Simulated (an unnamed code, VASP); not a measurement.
# Mo2C (Mo2C MXene sheet) in two plane-wave programs

Wanted: the spread between two codes on one cell, functional and k mesh. Of the first pair: The structure shown is the start of the unnamed-code relaxation below; VASP solves that cell, so the two are compared at the walk's first step.

Method: plane waves, with VASP 6.6.1 beside it; PBEsol, in the unnamed code.

**1. The structure**

The cell holds 3 atoms: 2 Mo and 1 C. Cell: a = 2.950 Å, b = 2.950 Å, c = 28.400 Å, α = 90.0°, β = 90.0°, γ = 120.0°. It derives from Mo2C. Vacuum lies along c. The height across the vacuum is the one that the program set for its solve, not the one typed.

**2. The unnamed code: relaxation, PBEsol**

The unnamed code runs on its default PAW (the set named soft_2) files.

The two programs are compared at the cell with which this relaxation starts, whose forces are those of its first step.

input.yaml reads:

```yaml
crystal:
  lattice:
    - [2.95, 0.0, 0.0]
    - [-1.475, 2.55477, 0.0]
    - [0.0, 0.0, 15.3]
  atoms:
    - { symbol: Mo, position: [0.0, 0.0, 0.4248366] }
    - { symbol: C, position: [0.33333333, 0.66666667, 0.5] }
    - { symbol: Mo, position: [0.66666667, 0.33333333, 0.5751634] }
  periodic: [true, true, false]
kpoints:
  mp_grid: { grid: [12, 12, 1] }
hamiltonian:
  xc: pbesol
scf:
  occupations: { method: gaussian, width: 0.1 }
output:
  forces: true
  stress: true
  eigenvalues: true
relax:
  adjacent_minimum: "off"
  f_tol: 0.005
  max_steps: 80
  cell: { stress_2d_tol: 0.02 }
```

The run is started by

```sh
dft run input.yaml --threads 4 --pin off --max-ram 16384MiB --backend cpu --events-out ev --progress --plain --runs-dir out
```

Some long numbers in the logs are rounded to 6 decimals here.

What it wrote:

```text
Warning: crystal.periodic: the lattice vector that does not repeat stood 0.000° off the slab's normal, 15.300 Å along it as the deck builds it. The run solves the slab on a vector along the normal, 28.400 Å long, with every atom where it was (on the deck's vector they left 13.00 Å outside them, and the widest stretch free of ions among them is 1.15 Å). A fractional position that the run reports is one of the run's ce [...]
crystal.periodic: the lattice vector that does not repeat stood 0.000° off the slab's normal, 15.300 Å along it as the deck builds it. The run solves the slab on a vector along the normal, 28.400 Å long, with every atom where it was (on the deck's vector they left 13.00 Å outside them, and the widest stretch free of ions among them is 1.15 Å). A fractional position that the run reports is one of the run's cell, which [...]
Engine: dft, aarch64-unknown-linux-gnu
Pseudopotentials: kind: paw
Pseudopotential: Mo, paw, valence charge 14, recommended cutoff 420 eV (normal), Mo.paw
Pseudopotential: C, paw, valence charge 4, recommended cutoff 420 eV (normal), C.paw
Functional definition: PBEsol
  exchange = pbesol_x
  correlation = pbesol_c
Crystal: 3 atoms, lattice volume = 214.039 Å³
Basis set: ecut = 420 eV, 4115 PW (Γ), exchange–correlation on 40×40×384 points (8 copies of the dense FFT grid, shifted against one another)
Bands: 20, of which v1, the nominal top of the filled ones, is band 16 counted from 1 (15 counted from 0)
Symmetry: 12 space group operations
Space group: P-3m1 (ITA 164), of the structure as read, at distance tolerance 6.0e-5 Å
k-points: 19 of 144
Non-local potential: Mo, projectors of the file, l = 0: 3, l = 1: 2, l = 2: 2, l = 3: 1
Non-local potential: C, projectors of the file, l = 0: 2, l = 1: 2, l = 2: 1
PAW form: soft (Blöchl's): semilocal exchange-correlation on the pseudo side does not see the compensation charge
PAW frozen core: Mo, regenerated for the run's functional, and the local potential with it (the file was generated under x = pbe(κ = 0.804, μ = 0.219515), c = pbe(β = 0.066725))
PAW frozen core: C, regenerated for the run's functional, and the local potential with it (the file was generated under x = pbe(κ = 0.804, μ = 0.219515), c = pbe(β = 0.066725))
PAW one-centre angular grid: Mo, 590 points (default); XC on 64 Gauss nodes
PAW one-centre angular grid: C, 110 points (default); XC on 64 Gauss nodes
Initial density: superposition of atomic densities (neutral atoms: chi_scale 0, normalization atom), corrected by the library's trained network
Initial wavefunctions: pseudopotential atomic-orbital guess
Functional: x = pbesol(κ = 0.804, μ = 0.123457), c = pbesol(β = 0.046)
SCF iter   1: F=—  HF=-10039.071957 eV  |F-HF|=—  |Δ(HF+E_count)|=         —  Δρ=4.65e-3  dr2=4.58e-2  ethr=1.77e-3  ⟨swp⟩=11.5  Hψ=3012  notcnv=0
[...]
preconditioner: auto → LDOS  [insulator: Δε(μ)=0.116 eV  Ē_g=5.848 eV  σ=0.100 eV  W_gap=0.52  n_scr=16 (ndim 8)  ℏωp=10.1 eV  f_vac=0.751  D(μ)=1.55/eV (n_scr^D=10)  ε∞_Penn≈4.0  β→1.0]
SCF iter   2: F=—  HF=-10039.082474 eV  |F-HF|=—  |Δ(HF+E_count)|=   1.16e-3  Δρ=2.03e-3  dr2=2.13e-2  ethr=4.63e-5  ⟨swp⟩=3.2  Hψ=730  notcnv=0
SCF iter   3: F=—  HF=-10039.078599 eV  |F-HF|=—  |Δ(HF+E_count)|=   3.88e-3  Δρ=2.60e-4  dr2=1.61e-4  ethr=4.63e-5  ⟨swp⟩=2.8  Hψ=648  notcnv=0
SCF iter   4: F=—  HF=-10039.078752 eV  |F-HF|=—  |Δ(HF+E_count)|=   1.53e-4  Δρ=7.96e-5  dr2=1.40e-5  ethr=5.05e-7  ⟨swp⟩=3.9  Hψ=959  notcnv=0
SCF iter   5: F=—  HF=-10039.078751 eV  |F-HF|=—  |Δ(HF+E_count)|=   7.01e-7  Δρ=2.59e-5  dr2=8.53e-7  ethr=4.38e-8  ⟨swp⟩=4.1  Hψ=904  notcnv=0
SCF iter   6: F=-10039.078752 eV  HF=-10039.078752 eV  |F-HF|=1.01e-7  |Δ(HF+E_count)|=   7.39e-7  Δρ=1.16e-5  dr2=2.11e-7  ethr=9.37e-10  ⟨swp⟩=13.8  Hψ=2774  notcnv=0
SCF 2 converged in 6 iterations: F = -10039.078752 eV  dr2 = 2.11e-7
relax step   2: F+E_penalty+E_count = -10039.07875191 eV  Δ(F+E_penalty+E_count) = -1.102e-2 eV  max|allowed force component| = 2.140e-2 eV/Å  Δτ_max = 0.0134 Å  P = -0.401 N/m  Ω = 216.181 Å³  energy of the carried Pulay correction = -3.639e-4 eV  fix = [c, alpha, beta]  reactions: c -0.000 N/m  (6 SCF iters, dr2 threshold 3.00e-7 eV, accepted)
[...]
relax step   3: F+E_penalty+E_count = -10039.07914435 eV  Δ(F+E_penalty+E_count) = -3.924e-4 eV  max|allowed force component| = 5.313e-3 eV/Å  Δτ_max = 0.0018 Å  P = -0.043 N/m  Ω = 215.540 Å³  energy of the carried Pulay correction = -2.554e-4 eV  fix = [c, alpha, beta]  reactions: c -0.000 N/m  (5 SCF iters, dr2 threshold 2.66e-7 eV, accepted)
[...]
relax step   4: F+E_penalty+E_count = -10039.07918738 eV  Δ(F+E_penalty+E_count) = -4.303e-5 eV  max|allowed force component| = 1.297e-3 eV/Å  Δτ_max = 0.0010 Å  P = +0.004 N/m  Ω = 215.369 Å³  energy of the carried Pulay correction = -2.264e-4 eV  fix = [c, alpha, beta]  reactions: c +0.000 N/m  (5 SCF iters, dr2 threshold 3.04e-9 eV, accepted)
[...]
relax step   5: F+E_penalty+E_count = -10039.07938300 eV  Δ(F+E_penalty+E_count) = -1.956e-4 eV  max|allowed force component| = 1.238e-3 eV/Å  Δτ_max = 0.0000 Å  P = +0.008 N/m  Ω = 215.369 Å³  fix = [c, alpha, beta]  reactions: c +0.000 N/m  stress off target by 7.67e-3 N/m on what of the cell is left free  SCF on the basis re-selected at this cell (its energy is not comparable with the rows above)  (6 SCF iters)
basis re-selected at this cell: Δ(F+E_penalty+E_count) = -1.956e-4 eV, ΔP = +0.004 N/m vs the last step (what re-selecting the basis moved, of the pressure what is left beyond the Pulay correction that the steps carried, after the strain that the cell walked since its last selection, with what the two solves' SCF thresholds leave and, on support functions, any second-order correction that the steps lacked; it is no m [...]
SCF converged after 6 iterations
Free energy (F): -10039.079383 eV
Harris-Foulkes:  -10039.079383 eV  (|F-HF|=1.34e-9)
Internal energy: -10039.072376 eV  (E = F + TS)
E sigma→0 (E₀):  -10039.075880 eV
Entropy (-TS):   -0.007007 eV (-2.336 meV/atom)
Fermi energy:    -4.986275 eV
--- Per-component energies (eV) ---
  E_band       = -899.346306
  E_kinetic    = 972.050947
  E_local      = -71856.861226  (includes V_loc(G=0)·N_el)
  E_nonlocal   = 317.021809
  E_hartree    = 35240.017917
  E_xc         = -411.463922
  E_vxc        = -514.858864  (∫ρ·V_xc dr)
  E_paw        = -6382.829216  (= ΣΔE_a)
  E_vpaw       = -296.735006  (= ΣTr[D̂ρ^β])
  E_aug_tail   = 0.000058  (compensation charges beyond the density's cutoff)
  E_ewald      = 32082.551556
  E_core_change = 0.439699  (= ΣΔE_core)
  E_smearing   = -0.007007  (= −TS)
  E_closure    = 0.000000  (closes the sum)
  Σ components = -10039.079383   (vs F -10039.079383, Δ=0.00e0)
--- Forces (eV/Å), atoms counted from 1 ---
  atom   1  Mo     0.00000000    -0.00000000    -0.00123784
  atom   2  C      0.00000000     0.00000000     0.00000000
  atom   3  Mo     0.00000000     0.00000000     0.00123784
  max |Σ_I F_I| component: 1.05e-30 eV/Å
--- 2D stress c σ (N/m, compression-positive) ---
        0.007668       0.000000       0.000000
       -0.000000       0.007668      -0.000000
        0.000000      -0.000000       0.000000
  P = ½ c Tr σ = 0.0077 N/m
--- Band table (eV; the first three rows and the last of 19) ---
  k-point 0: bands = [... 12 lower, -7.1512, -6.3664, -6.3664, -5.6946, -5.6301, -4.7632, -4.7632, -3.6642]
  k-point 1: bands = [... 12 lower, -7.1204, -6.6976, -6.2084, -5.8566, -5.5231, -4.8408, -4.7578, -3.5207]
  k-point 2: bands = [... 12 lower, -7.4936, -6.8285, -6.3592, -5.7820, -5.3565, -4.7946, -4.4472, -3.2955]
  k-point 18: bands = [... 12 lower, -6.8645, -6.7057, -6.7057, -5.4228, -3.7635, -3.7635, -2.1588, -2.1588]
--- Relaxed structure (4 steps of the walk, 4 accepted, 1 SCFs on fresh bases) ---
  F+E_penalty+E_count = -10039.07938300 eV   max|allowed force component| = 1.238e-3 eV/Å   (the final SCF, on the basis selected at the relaxed cell)
  cell:  # Å, volume = 215.3692 Å³
    - [2.959152, 0, 0]
    - [-1.479576, 2.562701, 0]
    - [0, 0, 28.40000008]
  atoms:
    - { symbol: Mo, position: [-1.175514419701931e-19, -2.3510288394038626e-19, 0.228302] }
    - { symbol: C, position: [0.333333, 0.666667, 0.269366] }
    - { symbol: Mo, position: [0.666667, 0.333333, 0.310431] }
```

Elapsed: 8.6 s, on 4 threads of Arm Neoverse V1, shared host; peak memory 0.52 GiB.

**3. VASP: single point, PBEsol, start cell, pair 1**

The same cell, functional, mesh and smearing now go to VASP, with its own data sets.

Lines of VASP's logs that name or quote its potential files are left out.

INCAR reads:

```
SYSTEM = Mo2C
PREC = Accurate
ENCUT = 520
EDIFF = 1E-06
NELM = 120
ISMEAR = 0
SIGMA = 0.1
LREAL = .FALSE.
ALGO = Normal
GGA = PS
NBANDS = 22
LASPH = .TRUE.
LORBIT = 11
LWAVE = .FALSE.
LCHARG = .FALSE.
ISIF = 2
LDIPOL = .TRUE.
IDIPOL = 3
DIPOL = 0.5 0.5 0.269
LVHAR = .TRUE.
GGA_COMPAT = .FALSE.
NELMDL = -8
KPAR = 2
```

POSCAR reads:

```
Mo2C
1.0
    2.9499970000      0.0000000000      0.0000000000
   -1.4749990000      2.5547720000      0.0000000000
    0.0000000000      0.0000000000     28.4000000000
Mo C
2 1
Direct
    0.0000000000      0.0000000000      0.2288732394
    0.6666669579      0.3333334638      0.3098591549
    0.3333335768      0.6666669276      0.2693661972
```

KPOINTS reads:

```
Automatic mesh
0
Gamma
12 12 1
0 0 0
```

The projector-augmented-wave data sets are Mo_sv and C (PBE family, release 64).

The run is started by

```sh
mpirun -np 2 vasp_std
```

What it wrote:

```text
[banner, memory and clock lines left out]
running    2 mpi-ranks, on    1 nodes
 distrk:  each k-point on    1 cores,    2 groups
 distr:  one band on    1 cores,    1 groups

 POSCAR found type information on POSCAR MoC
 POSCAR found :  2 types and       3 ions
|                                                                             |
|               ----> ADVICE to this user running VASP <----                  |
|                                                                             |
|     You enforced a specific xc type in the INCAR file but a different       |
|     [... a line on the potential file left out ...]
|     I HOPE YOU KNOW WHAT YOU ARE DOING!                                     |
|                                                                             |

 LDA part: xc-table for (Slater+PW92), standard interpolation
 POSCAR, INCAR and KPOINTS ok, starting setup
 FFT: planning ... GRIDC
 FFT: planning ... GRID_SOFT
 FFT: planning ... GRID
 WAVECAR not read
 entering main loop
       N       E                     dE             d eps       ncg     rms          rms(c)
DAV:   1     0.259111221298E+03    0.25911E+03   -0.18538E+04  1164   0.117E+03
DAV:   2    -0.219908680674E+02   -0.28110E+03   -0.27350E+03  1124   0.324E+02
DAV:   3    -0.355146771218E+02   -0.13524E+02   -0.12784E+02  1034   0.639E+01
DAV:   4    -0.359476091427E+02   -0.43293E+00   -0.42646E+00  1058   0.105E+01
DAV:   5    -0.359601725048E+02   -0.12563E-01   -0.12548E-01  1034   0.155E+00
DAV:   6    -0.359608402447E+02   -0.66774E-03   -0.66761E-03  1112   0.295E-01
DAV:   7    -0.359608494053E+02   -0.91607E-05   -0.91609E-05  1072   0.323E-02
DAV:   8    -0.359608495076E+02   -0.10226E-06   -0.10212E-06   810   0.385E-03    0.394E+01
DAV:   9    -0.308684534751E+02    0.50924E+01   -0.27070E+01   914   0.343E+01    0.746E+00
DAV:  10    -0.307032490186E+02    0.16520E+00   -0.11925E+00   962   0.835E+00    0.505E+00
DAV:  11    -0.306574377394E+02    0.45811E-01   -0.17886E-01  1022   0.239E+00    0.440E-01
DAV:  12    -0.306535929700E+02    0.38448E-02   -0.16971E-02  1018   0.694E-01    0.199E-01
DAV:  13    -0.306532497344E+02    0.34324E-03   -0.21032E-03  1040   0.346E-01    0.864E-02
DAV:  14    -0.306535217781E+02   -0.27204E-03   -0.21332E-04  1078   0.741E-02    0.437E-02
[...]
DAV:  18    -0.306547873832E+02   -0.11861E-03   -0.10151E-05   916   0.167E-02    0.636E-03
DAV:  19    -0.306548475749E+02   -0.60192E-04   -0.96893E-06   828   0.959E-03    0.276E-03
DAV:  20    -0.306548853791E+02   -0.37804E-04   -0.29633E-06   810   0.483E-03    0.171E-03
DAV:  21    -0.306548947964E+02   -0.94173E-05   -0.19382E-07   662   0.128E-03    0.751E-04
DAV:  22    -0.306549167271E+02   -0.21931E-04   -0.97209E-07   714   0.230E-03    0.420E-04
DAV:  23    -0.306549231897E+02   -0.64626E-05   -0.28365E-07   644   0.139E-03    0.319E-04
DAV:  24    -0.306549255904E+02   -0.24006E-05   -0.75467E-08   612   0.580E-04    0.127E-04
DAV:  25    -0.306549263060E+02   -0.71567E-06   -0.23294E-08   616   0.479E-04
   1 F= -.30654926E+02 E0= -.30650703E+02  d E =-.844761E-02
```

Parts of OUTCAR (step 3):

```text
ion  position               nearest neighbor table
   1  0.000  0.000  0.229-   3 2.06   3 2.06   3 2.06   2 2.86   2 2.86   2 2.86
   2  0.667  0.333  0.310-   3 2.06   3 2.06   3 2.06   1 2.86   1 2.86   1 2.86
   3  0.333  0.667  0.269-   1 2.06   2 2.06   2 2.06   1 2.06   1 2.06   2 2.06

  LATTYP: Found a hexagonal cell.
 ALAT       =     2.9499970000
 C/A-ratio  =     9.6271284344

 Subroutine GETGRP returns: Found 12 space group operations
 (whereof  6 operations were pure point group operations)

The static configuration has the point symmetry C_3v.
 The point group associated with its full space group is D_3d.

 Found     19 irreducible k-points:

   k-points           NKPTS =     19   k-points in BZ     NKDIM =     19   number of bands    NBANDS=     22

   dimension x,y,z NGX =    24 NGY =   24 NGZ =  216
   dimension x,y,z NGXF=    48 NGYF=   48 NGZF=  432

   ENCUT  =  520.0 eV  38.22 Ry    6.18 a.u.   5.49  5.49 52.81*2*pi/ulx,y,z

   NELECT =      32.0000    total number of electrons

 k-points in reciprocal lattice and weights: Automatic mesh
   0.00000000  0.00000000  0.00000000       0.007
   0.08333333  0.00000000  0.00000000       0.042
   0.16666667  0.00000000  0.00000000       0.042
   0.25000000  0.00000000  0.00000000       0.042
   0.33333333  0.00000000  0.00000000       0.042
   0.41666667 -0.00000000  0.00000000       0.042
   0.50000000  0.00000000  0.00000000       0.021
   0.08333333  0.08333333  0.00000000       0.042
   0.16666667  0.08333333  0.00000000       0.083
[...]
0.33333333  0.25000000  0.00000000       0.083
   0.33333333  0.33333333  0.00000000       0.014

 dipolmoment           0.000000      0.000000      0.000002 electrons x Angstroem

 average (electrostatic) potential at core
       1 -83.6582       2 -83.6582       3 -57.7384

 E-fermi :  -1.9426

 k-point     1 :       0.0000    0.0000    0.0000
  band No.  band energies     occupation
    ...
     13      -4.0742      2.00000
     14      -3.4218      2.00000
     15      -3.4218      2.00000
     16      -2.6999      2.00000
     17      -2.6226      2.00000
     18      -1.7545      0.00781
     19      -1.7545      0.00781
     20      -0.5779      0.00000
     21      -0.5779      0.00000
     22       1.3272      0.00000

 k-point     2 :       0.0833    0.0000    0.0000
  band No.  band energies     occupation
    ...
     13      -4.0569      2.00000
     14      -3.7557      2.00000
     15      -3.2645      2.00000
     16      -2.8499      2.00000
     17      -2.5155      2.00000
     18      -1.8270      0.10193
     19      -1.7527      0.00725
     20      -0.4337      0.00000
     21      -0.4096      0.00000
     22       1.7617      0.00000

 k-point     3 :       0.1667    0.0000    0.0000
  band No.  band energies     occupation
    ...
     13      -4.5399      2.00000
     14      -3.8098      2.00000
     15      -3.3603      2.00000
     16      -2.8400      2.00000
     17      -2.3376      2.00000
     18      -1.7714      0.01545
     19      -1.4309      0.00000
     20      -0.2032      0.00000
     21       0.0398      0.00000
     22       2.5517      0.00000

  Total        1.3785670      1.3785666      1.2049993     -0.0000003     -0.0000000      0.0000000
  in kB       10.3192084     10.3192056      9.0199742     -0.0000020     -0.0000000      0.0000000
  external PRESSURE =       9.8861294 kB  Pullay stress =       0.0000000 kB

  energy-cutoff  :      520.00
  volume of cell :      214.04
      direct lattice vectors                 reciprocal lattice vectors
     2.949997000  0.000000000  0.000000000     0.338983396  0.195712247  0.000000000
    -1.474999000  2.554772000  0.000000000     0.000000000  0.391424362  0.000000000
     0.000000000  0.000000000 28.400000000     0.000000000  0.000000000  0.035211268

 POSITION                                       TOTAL-FORCE (eV/Angst)
 -----------------------------------------------------------------------------------
      0.00000      0.00000      6.50000         0.000000      0.000000     -0.532573
      1.47500      0.85159      8.80000        -0.000000      0.000000      0.532573
      0.00000      1.70318      7.65000        -0.000000      0.000000      0.000000
 -----------------------------------------------------------------------------------
    total drift:                               -0.001172     -0.000638     -0.000130

  FREE ENERGIE OF THE ION-ELECTRON SYSTEM (eV)
  ---------------------------------------------------
  free  energy   TOTEN  =       -30.6549263060 eV

  energy  without entropy=      -30.6464786968  energy(sigma->0) =      -30.65070250

 vacuum level on the upper side and lower side of the slab         3.013         3.013

 total charge
# of ion       s       p       d       tot
------------------------------------------
    1        2.326   6.221   4.037  12.584
    2        2.326   6.221   4.037  12.584
    3        0.900   1.592   0.000   2.492
--------------------------------------------------
tot          5.551  14.034   8.075  27.660

[... 3 further parts left out ...]
```

The PAW data sets were made with PBE, which is usual practice but a small mismatch for other functionals.

**4. Comparison**

Known differences besides the potentials themselves: the unnamed code cuts the interaction across the vacuum, VASP repeats the sheet with a dipole correction (LDIPOL); the cutoff is 420 eV in the unnamed code and 520 eV in VASP; the unnamed code makes its cores anew for this functional, VASP keeps those of its PBE data sets. Total energies have different zeros and are not compared.

Forces (eV/Å; atoms numbered as in POSCAR):

| atom | unnamed code x, y, z | VASP x, y, z |
| --- | --- | --- |
| Mo1 | 0.000, 0.000, -0.486 | 0.000, 0.000, -0.533 |
| Mo2 | 0.000, 0.000, 0.486 | 0.000, 0.000, 0.533 |
| C3 | 0.000, 0.000, 0.000 | 0.000, 0.000, 0.000 |

The forces differ by 22 meV/Å r.m.s., which is 8.7 % of the r.m.s. force of 0.251 eV/Å (both taken over all components). Where the cell holds vacuum, a pressure given here is an average over it and none of the material.

**5. The unnamed code: relaxation, PBEsol**

This run makes the geometry at which the two programs are then compared.

The structure compared here is the end of the unnamed-code relaxation.

This is the run of step 2 again, met here at its other cell.

(Continued in part 2 of 2.)

[Lines on the potential files, build, host, timing and source positions are cut from VASP's logs without a mark.]

[Logs are printed without paths, hosts, clocks, repeated set-up lines and the standing remarks that a program may print on its own settings, such as how far it seeks lower states.]

[Hosts, paths, dates, database ids (printed as entryN), source tags and the programs' standing remarks are cut or masked in the printed files.]

[VASP runs that did not converge can be left out without a line of their own.]
